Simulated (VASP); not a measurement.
The system is SiGe3.

```
Si Ge
1.0
     2.82127    0.00000    0.00000
    -1.41063    2.44329    0.00000
     0.00000    0.00000   10.59733
Si Ge
1 3
Direct
  0.00000 0.00000 0.00000
  0.00000 0.00000 0.25000
  0.00000 0.00000 0.50000
  0.00000 0.00000 0.75000
```

| Item | Value |
| --- | --- |
| Program | VASP 6.6.1 |
| Task | relaxation of cell and atoms |
| Functional | PBE |
| Potentials or basis | VASP PAW PBE potentials, release 64 (Si, Ge_d) |
| Cutoff | 600 eV |
| k mesh | 6 × 6 × 2 |
| Occupations | gaussian, width 0.1 eV |
| Spin | no spin polarisation |

At the start: pressure 1.9 GPa; volume 18.26 Å³/atom.

Where does the relaxation end?

Over 11 steps the energy falls by 57.8 meV/atom and the volume is 18.77 Å³/atom (+2.8 %); space group P6/mmm (No. 191, to 0.1 Å) before and after.

The path:
| step | energy change (eV) | largest force (eV/Å) | pressure (GPa) | volume (Å³) |
| --- | --- | --- | --- | --- |
| 1 | 0.0000 | 0.6126 | 1.94 | 73.05 |
| 2 | -0.1621 | 0.3647 | -0.12 | 75.17 |
| 3 | -0.1891 | 0.3553 | 0.32 | 74.54 |
| 4 | -0.1891 | 0.3539 | 0.30 | 74.56 |
| 5 | -0.2009 | 0.3101 | -0.12 | 74.99 |
| 6 | -0.2174 | 0.1379 | -1.28 | 76.26 |
| 7 | -0.2244 | 0.0874 | -0.93 | 75.89 |
| 8 | -0.2302 | 0.0012 | -0.35 | 75.30 |
| 9 | -0.2306 | 0.0407 | -0.05 | 75.08 |
| 10 | -0.2306 | 0.0343 | -0.10 | 75.11 |
| 11 | -0.2312 | 0.0110 | -0.07 | 75.09 |

Final structure:
```xyz
4
Lattice="2.7815 0.0000 0.0000 -1.3908 2.4089 0.0000 0.0000 0.0000 11.2065" Properties=species:S:1:pos:R:3 pbc="T T T"
Si    2.7815    0.0000    0.0000
Ge    0.0000    0.0000    2.6726
Ge    2.7815    0.0000    5.6033
Ge    0.0000    0.0000    8.5339
```

Caveat: the k points lie up to 0.43 Å⁻¹ apart in the final cell; the highest band isn't always empty, so the run may have too few bands.

Run time: the PBE cell relaxation behind this (4 atoms in its input) needed 2.2 min on one MPI rank of Intel Xeon 6975P-C (Granite Rapids). Launch command: `mpirun -np 1 vasp_std > vasp.out`. The host was shared with other jobs, which can slow a run.

Refining the calculation:

The output of the VASP run above holds a warning:

```
Your highest band is occupied at some k-points! Unless you are
performing a calculation for an insulator or semiconductor, without
unoccupied bands, you have included TOO FEW BANDS!! Please increase
the parameter NBANDS in file INCAR to ensure that the highest band
is unoccupied at all k-points. It is always recommended to include
a few unoccupied bands to accelerate the convergence of
molecular-dynamics runs (even for insulators or semiconductors),
since the presence of unoccupied bands improves wavefunction
prediction and helps to suppress 'band-crossings'.
```

With 27 bands the highest one wasn't always empty. A run without an empty band can't tell whether further states should be occupied, and if they should, its results are off.

The run was repeated with this line in the INCAR, and nothing else changed:

```
NBANDS = 38
```

The warning no longer appears.

|  | first run | second run |
| --- | --- | --- |
| energy per atom, σ → 0 (eV) | -4.4404 | -4.4495 |
| relaxed volume per atom (Å³) | 18.77 | 18.75 |
| relaxed length of the first cell vector (Å) | 2.782 | 2.789 |
| relaxed length of the third cell vector (Å) | 11.207 | 11.135 |

With the change the energy per atom falls by 0.0091 eV. As far as this setting goes, the second run's values are the better ones. But the second run ends far from its input cell, whose plane waves it kept, so it should be relaxed again from there. The other settings and the input cell are as before, and weren't tested.

Both runs used VASP 6.6.1, the later one in a build with local bug fixes that don't change this comparison. The second took 177 s on one core of an Intel Xeon 6975P-C, on a shared host.
